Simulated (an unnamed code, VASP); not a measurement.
# WSe2 (WSe2 monolayer): VASP beside the unnamed code, part 2 of 2

One calculation is typed for both programs; each brings its own data sets and cutoff. How far apart do they land?

VASP 6.6.1 and the unnamed code.

So far: Starting point; VASP: G0W0 gap, PBE.

In doubt: GW ran without a cut-off Coulomb interaction for the vacuum, so the values of those runs are not to be relied on.

## Step 3: unnamed code: G0W0 gap, PBE

Level of this step: the unnamed code beside VASP: G0W0 on Kohn-Sham DFT, plane waves, PBE, G0W0 (unnamed code).

The unnamed code runs on its default PAW (the set named soft_2) files.

The same cell, functional and mesh now go to the unnamed code, which takes its cutoff from its data sets.

File input.yaml:

```yaml
crystal:
  lattice:
    - [3.32, 0.0, 0.0]
    - [-1.66, 2.8752043406, 0.0]
    - [0.0, 0.0, 23.0]
  atoms:
    - { symbol: W, position: [0.3333333333, 0.6666666667, 0.5] }
    - { symbol: Se, position: [0.6666666667, 0.3333333333, 0.5728477066] }
    - { symbol: Se, position: [0.6666666667, 0.3333333333, 0.4271522934] }
hamiltonian:
  xc: pbe
  pseudopotentials: { kind: paw }
kpoints:
  mp_grid: { grid: [9, 9, 1] }
scf:
  occupations: { method: fixed }
gw:
  n_empty_bands: 419
  ecut_chi: 90.0
  qp_bands: [v2, c2]
  qp_kpoints: band_edges
  screening: { model: contour_deformation }
```

Command:

```console
dft run input.yaml --threads 4 --pin off --max-ram 9216MiB --backend cpu --events-out ev --progress --plain --runs-dir out
```

Numbers of over 12 decimals in the logs are rounded to 6 here.

The log of the run:

```text
Engine: dft, x86_64-unknown-linux-gnu
Pseudopotentials: kind: paw
Pseudopotential: W, paw, valence charge 14, recommended cutoff 420 eV (normal), W.paw
Pseudopotential: Se, paw, valence charge 16, recommended cutoff 420 eV (normal), Se.paw
Functional definition: PBE
  parameter kappa = 0.804
  parameter beta = 0.066725
  exchange = pbe_x(kappa = kappa, mu = beta*pi^2/3)
  correlation = pbe_c(beta = beta)
Crystal: 3 atoms, lattice volume = 219.551 Å³
Basis set: ecut = 420 eV, 4373 PW (Γ)
Bands: 28, of which v1, the nominal top of the filled ones, is band 23 counted from 1 (22 counted from 0)
Symmetry: 12 space group operations
Space group: P-6m2 (ITA 187), of the structure as read, at distance tolerance 6.0e-5 Å
k-points: 12 of 81 (time reversal used)
Non-local potential: W, projectors of the file, l = 0: 3, l = 1: 2, l = 2: 2, l = 3: 1
Non-local potential: Se, projectors of the file, l = 0: 2, l = 1: 2, l = 2: 3, l = 3: 1
PAW form: soft (Blöchl's): semilocal exchange-correlation on the pseudo side does not see the compensation charge
PAW one-centre angular grid: W, 590 points (default); XC on 64 Gauss nodes
PAW one-centre angular grid: Se, 590 points (default); XC on 64 Gauss nodes
Initial density: superposition of atomic densities (neutral atoms: chi_scale 0, normalization atom), corrected by the library's trained network
Initial wavefunctions: pseudopotential atomic-orbital guess
Functional: x = pbe(κ = 0.804, μ = 0.219515), c = pbe(β = 0.066725)
SCF iter   1: F=—  HF=-21324.652044 eV  |F-HF|=—  |Δ(HF+E_count)|=         —  Δρ=2.47e-3  dr2=5.33e-3  ethr=1.77e-3  ⟨swp⟩=5.2  Hψ=1280  notcnv=0  defer=27
preconditioner: auto → none  [insulator: Δε(μ)=1.557 eV  Ē_g=8.712 eV  n_scr=14 (ndim 8)  ℏωp=10.6 eV  f_vac=0.701  ε∞_Penn≈2.5]
SCF iter   2: F=—  HF=-21324.657434 eV  |F-HF|=—  |Δ(HF+E_count)|=   5.39e-3  Δρ=1.51e-3  dr2=8.03e-3  ethr=1.16e-5  ⟨swp⟩=3.0  Hψ=661  notcnv=0  defer=36
SCF iter   3: F=—  HF=-21324.658717 eV  |F-HF|=—  |Δ(HF+E_count)|=   1.28e-3  Δρ=1.24e-3  dr2=7.87e-3  ethr=1.16e-5  ⟨swp⟩=3.0  Hψ=457  notcnv=0  defer=36
SCF iter   4: F=—  HF=-21324.658336 eV  |F-HF|=—  |Δ(HF+E_count)|=   3.81e-4  Δρ=5.99e-4  dr2=3.59e-4  ethr=1.16e-5  ⟨swp⟩=2.0  Hψ=410  notcnv=0  defer=36
SCF iter   5: F=—  HF=-21324.658832 eV  |F-HF|=—  |Δ(HF+E_count)|=   4.96e-4  Δρ=5.70e-5  dr2=4.78e-6  ethr=7.81e-7  ⟨swp⟩=2.0  Hψ=456  notcnv=0  defer=36
SCF iter   6: F=—  HF=-21324.658839 eV  |F-HF|=—  |Δ(HF+E_count)|=   6.83e-6  Δρ=1.44e-5  dr2=3.97e-7  ethr=1.04e-8  ⟨swp⟩=2.2  Hψ=625  notcnv=0  defer=21
SCF iter   7: F=-21324.658839 eV  HF=-21324.658839 eV  |F-HF|=4.81e-8  |Δ(HF+E_count)|=   8.54e-8  Δρ=2.50e-6  dr2=1.42e-8  ethr=2.17e-10  ⟨swp⟩=12.5  Hψ=1528  notcnv=0
SCF 1 converged in 7 iterations: F = -21324.658839 eV  dr2 = 1.42e-8
  greatest PAW one-centre occupation: 1.000 electrons in one spin orbital (limit 2), on the Se atom at site 1 (counted from 0), in its partial waves of l = 2
NSCF: frozen V_eff on 12 k-points
G₀W₀ screening: q 1/12
G₀W₀ screening: q 2/12 (q-point 7)
G₀W₀ screening: q 3/12 (q-point 8)
G₀W₀ screening: q 4/12 (q-point 11)
G₀W₀ screening: q 5/12 (q-point 2)
G₀W₀ screening: q 6/12 (q-point 3)
G₀W₀ screening: q 7/12 (q-point 4)
G₀W₀ screening: q 8/12 (q-point 5)
G₀W₀ screening: q 9/12 (q-point 6)
G₀W₀ screening: q 10/12 (q-point 9)
G₀W₀ screening: q 11/12 (q-point 10)
G₀W₀ screening: q 12/12
G₀W₀ self-energy: k 1/10
G₀W₀ self-energy: k 2/10
G₀W₀ self-energy: k 3/10
G₀W₀ self-energy: k 4/10
G₀W₀ self-energy: k 5/10
G₀W₀ self-energy: k 6/10
G₀W₀ self-energy: k 7/10
G₀W₀ self-energy: k 8/10
G₀W₀ self-energy: k 9/10
G₀W₀ self-energy: k 10/10
NSCF: frozen V_eff on 1 k-points
SCF converged after 7 iterations
Free energy (F): -21324.658839 eV
Harris-Foulkes:  -21324.658839 eV  (|F-HF|=4.81e-8)
Internal energy: -21324.658839 eV  (E = F + TS)
E sigma→0 (E₀):  -21324.658839 eV
Fermi energy:    -0.179722 eV
--- Per-component energies (eV) ---
  E_band       = -1430.318067
  E_kinetic    = 687.753334
  E_local      = -51703.912640  (includes V_loc(G=0)·N_el)
  E_nonlocal   = -1189.878871
  E_hartree    = 25449.698701
  E_xc         = -475.667985
  E_vxc        = -435.596415  (∫ρ·V_xc dr)
  E_paw        = -12385.593168  (= ΣΔE_a)
  E_vpaw       = 311.931842  (= ΣTr[D̂ρ^β])
  E_aug_tail   = -0.001243  (compensation charges beyond the density's cutoff)
  E_ewald      = 18292.943033
  E_smearing   = -0.000000  (= −TS)
  E_closure    = -0.000000  (closes the sum)
  Σ components = -21324.658839   (vs F -21324.658839, Δ=0.00e0)
--- Band table (eV; the first three rows and the last of 12) ---
  k-point 0: bands = [... 19 lower, -2.3186, -1.4209, -1.4209, -0.4923, 2.7226, 2.7226, 2.8917, 2.8917, ... 1 higher]
  k-point 1: bands = [... 19 lower, -2.3574, -1.7115, -1.3794, -0.5640, 2.2539, 2.3889, 2.6714, 3.0213, ... 1 higher]
  k-point 2: bands = [... 19 lower, -2.2996, -1.9174, -1.7128, -0.9553, 1.7631, 2.2668, 2.4355, 3.5786, ... 1 higher]
  k-point 11: bands = [... 19 lower, -3.9068, -3.4314, -2.5039, -0.1797, 1.3657, 2.6585, 3.2787, 4.6777, ... 1 higher]
--- G₀W₀: contour deformation, 7 samples at zero and on the imaginary axis and 2 off it, 81 q-points, 419 empty bands' worth ---
  eigenvalues of the whole cell's RPA ε∞ on this k-mesh (on a slab, of 1 + 4πα/V) = 1.3046, 4.8823, 4.8823; static W/v taken at q = 0 is 0.601058
  gw.qp_kpoints: band_edges: 10 of 12 stored k-points solved, in 1 pass; an edge of the gap read off the rows below is read off those points alone
    valence top: of the k-points left out ik 8 came nearest to being solved in a further pass, in band 23 (counted from 1, as in the quasiparticle table): it holds the edge there only if its correction is more favourable than any solved in that band by at least 0.504 eV; those differ by 0.223 eV
    conduction bottom: of the k-points left out ik 7 came nearest to being solved in a further pass, in band 24 (counted from 1, as in the quasiparticle table): it holds the edge there only if its correction is more favourable than any solved in that band by at least 0.477 eV; those differ by 0.133 eV
    ik  band        ε_KS         Σx   Σc(E_QP)       V_xc       Z   E_QP_lin       E_QP  E_QP is
     0    22     -1.4209   -19.9322     1.2659   -18.3741  0.7319    -1.7154    -1.7132  root
     0    23     -0.4923   -18.0968     0.7782   -17.0327  0.7276    -0.7801    -0.7782  root
     0    24      2.7226   -13.7806    -3.8737   -18.1179  0.7310     3.1927     3.1861  root
     0    25      2.7226   -13.7806    -3.8737   -18.1179  0.7310     3.1927     3.1861  root
     1    22     -1.3794   -18.3677     1.6206   -16.2960  0.7375    -1.8362    -1.8304  root
     1    23     -0.5640   -18.4330     0.8197   -17.3425  0.7263    -0.8365    -0.8347  root
     1    24      2.2539   -12.8402    -3.6930   -16.9134  0.7305     2.6385     2.6340  root
     1    25      2.3889   -13.6399    -3.8727   -17.9889  0.7385     2.8716     2.8652  root
     2    22     -1.7128   -17.4983     2.0045   -14.9378  0.7329    -2.2785    -2.2687  root
     2    23     -0.9553   -18.7522     1.0138   -17.4811  0.7211    -1.2145    -1.2127  root
     2    24      1.7631   -12.7190    -3.6322   -16.7097  0.7344     2.1251     2.1216  root
     2    25      2.2668   -14.3665    -3.7791   -18.5581  0.7215     2.6847     2.6793  root
     3    22     -1.4341   -18.9360     1.6940   -16.8450  0.7299    -1.8360    -1.8310  root
     3    23     -1.3786   -18.2342     1.2342   -16.7085  0.7169    -1.6727    -1.6701  root
     3    24      1.9613   -13.6105    -3.9173   -17.9238  0.7242     2.3621     2.3573  root
     3    25      2.0685   -15.2608    -3.9904   -19.7013  0.7180     2.5248     2.5185  root
     4    22     -1.2297   -17.6186     1.2767   -15.9718  0.7273    -1.6039    -1.5998  root
     4    23     -1.1637   -18.3921     1.6745   -16.2762  0.7378    -1.6105    -1.6051  root
     4    24      2.1417   -16.2697    -4.3196   -21.0812  0.7097     2.6417     2.6336  root
     4    25      2.4176   -14.8448    -4.3834   -19.6648  0.7065     2.8616     2.8542  root
     5    22     -1.3175   -17.9975     1.7903   -15.6994  0.7395    -1.8326    -1.8253  root
     5    23     -0.7844   -18.8634     0.9334   -17.6783  0.7228    -1.0376    -1.0360  root
     5    24      1.7970   -12.6896    -3.5641   -16.6126  0.7357     2.1595     2.1560  root
     5    25      2.1988   -13.6770    -3.9508   -18.1216  0.7414     2.6993     2.6926  root
[...]
10    22     -2.2946   -18.8930     2.2915   -16.1044  0.7142    -2.8008    -2.7916  root
    10    23     -0.5073   -18.3425     0.6134   -17.4813  0.7284    -0.7565    -0.7551  root
    10    24      1.7980   -15.6135    -3.8056   -19.8487  0.7192     2.2328     2.2276  root
    10    25      2.8263   -15.0052    -4.5929   -20.0385  0.6989     3.2760     3.2666  root
    11    22     -2.5039   -19.3828     2.3704   -16.5437  0.7062    -2.9822    -2.9726  root
    11    23     -0.1797   -18.3904     0.3047   -17.8674  0.7303    -0.3988    -0.3979  root
    11    24      1.3657   -15.6415    -3.5503   -19.6220  0.7261     1.8003     1.7959  root
    11    25      2.6585   -12.5531    -4.0894   -17.0918  0.7341     3.1139     3.1077  root
```

Wall time 4.2 min (4 threads of AMD EPYC 9R45, shared host); peak memory 3.2 GiB.

## Step 4: Comparison

Known differences besides the potentials themselves: the two programs' PAW sets differ in cores and partial waves; the data sets hold 46 valence electrons in the unnamed code (default PAW (the set named soft_2) files) and 26 in VASP; the cutoff is 420 eV in the unnamed code and 340 eV in VASP; the unnamed code integrates over frequency by contour deformation, VASP on a grid of NOMEGA points. Total energies have different zeros and are not compared.

Compared:

```csv
quantity,unnamed code,VASP,difference
G0W0 gap on the mesh (eV),2.20,2.57,-0.37
PBE gap under it (eV),1.55,1.54,0.00
```

VASP's log warns that its frequency grid doesn't suit quasiparticle energies on this mesh.

## Step 5: Other set-ups

Further runs change the set-up of one program: the unnamed code's method, potentials or start, or VASP's data sets, cutoff or form of LDA. The table gives the unnamed code less VASP for each quantity, since a change that brings one quantity closer may part another.

| run | G0W0 gap on the mesh (eV) | PBE gap under it (eV) |
| --- | --- | --- |
| as above | -0.37 | 0.0042 |
| unnamed code's larger PAW set (cutoff 880 eV) | -0.37 | 0.0047 |
| norm-conserving potentials (cutoff 1170 eV) | -0.37 | 0.0022 |

Wall times of the further runs, in the table's order: the unnamed code 8 min and the unnamed code 8.5 min, on 4 threads of AMD EPYC 9R45 (Zen 5), shared host.

## Step 6: Summary of results

- difference in G0W0 gap on the mesh (G0W0 gap, PBE): -0.37 eV

What this shows: The difference in G0W0 gap on the mesh is -0.37 eV (G0W0 gap, PBE), beyond the 0.15 eV picked in this series as the mark of a large difference. G0W0 gap, PBE, norm-conserving potentials (cutoff 1170 eV): the difference in PBE gap under it goes from 0.0042 to 0.0022 eV. How closely two codes agree says nothing of how well the functional describes the real material.

## Rerun on a finer frequency grid

The run discussed here is from an earlier part, so its input isn't shown above.

Before these numbers are used, one warning in the log of VASP's G0W0 run needs an answer:

```text
 -----------------------------------------------------------------------------
|                                                                             |
|           W    W    AA    RRRRR   N    N  II  N    N   GGGG   !!!           |
|           W    W   A  A   R    R  NN   N  II  NN   N  G    G  !!!           |
|           W    W  A    A  R    R  N N  N  II  N N  N  G       !!!           |
|           W WW W  AAAAAA  RRRRR   N  N N  II  N  N N  G  GGG   !            |
|           WW  WW  A    A  R   R   N   NN  II  N   NN  G    G                |
|           W    W  A    A  R    R  N    N  II  N    N   GGGG   !!!           |
|                                                                             |
|     Automatic setting of frequency mesh for GW failed. Frequency mesh       |
|     properly not suitable for determining QP energies. Consider             |
|     increasing number of kpoints.                                           |
|                                                                             |
 -----------------------------------------------------------------------------
```

NOMEGA = 48 has to cover frequencies up to 181 eV, and near 10 eV its points are 0.95 eV apart. Its first step, 1.07 eV, is too large beside a starting gap of 1.54 eV. The warning suggests more k points, but the grid itself can be refined on the same mesh. A coarse grid also brings a wide broadening, because the default CSHIFT goes as OMEGAMAX/NOMEGA, and that shifts the quasiparticle levels.

The cure is more frequencies, with the end of the grid's dense part (OMEGAMAX) set by hand. CSHIFT is fixed as well, or the broadening would change with every grid. After a fresh ground state and empty bands, the GW step runs with these changes:

```diff
-NOMEGA = 48
+NOMEGA = 384
+MAXMEM = 1400
+OMEGAMAX = 30
+CSHIFT = 0.2
```

MAXMEM only caps each rank's memory. All runs of the test:

| run | NOMEGA | OMEGAMAX (eV) | CSHIFT (eV) | spacing near 10 eV (eV) | grid warning | gap (eV) |
| --- | --- | --- | --- | --- | --- | --- |
| first run | 48 | default | default | 0.95 | yes | 2.568 |
| the same again | 48 | default | default | 0.95 | yes | 2.568 |
| test | 192 | 30 | 0.4 | 0.29 | no | 2.334 |
| test | 192 | 30 | 0.2 | 0.29 | no | 2.322 |
| rerun | 384 | 30 | 0.2 | 0.15 | no | 2.317 |

Doubling the grid from 192 to 384 points moves the gap by 5 meV, and the warning is gone. Halving the broadening from 0.4 to 0.2 eV moves it by 12 meV. That leaves about 0.02 eV of doubt from the frequency integration. The first run was on 8 MPI ranks of AMD EPYC 9R45 (Zen 5), shared host. The new runs used another build of VASP 6.6.1, on 16 MPI ranks of AMD EPYC (Zen 4) in a virtual machine, shared host.

The quasiparticle gap on this mesh is 2.32 eV, not 2.57 eV: the first grid put it 0.25 eV (11 %) too high. The GW correction to the starting gap is +0.78 eV in place of +1.03 eV. Any other number that rests on VASP's first quasiparticle levels is still that of the coarse grid. Convergence in the bands, the response cutoff and the k mesh is a separate matter, which this test doesn't settle.

Beside the unnamed code, whose run is unchanged:

| quantity (eV) | unnamed code | VASP, first | VASP, rerun | difference, first | difference, rerun |
| --- | --- | --- | --- | --- | --- |
| G0W0 gap | 2.20 | 2.57 | 2.32 | -0.37 | -0.12 |

The two programs' G0W0 gaps were 0.37 eV apart, and now are 0.12 eV apart. Most of the first difference came from VASP's frequency grid.

[Lines on the potential files, build, host, timing and source positions are cut from VASP's logs without a mark.]

[Logs are printed without paths, hosts, clocks, repeated set-up lines and the standing remarks that a program may print on its own settings, such as how far it seeks lower states.]

[Hosts, paths, dates, database ids (printed as entryN), source tags and the programs' standing remarks are cut or masked in the printed files.]
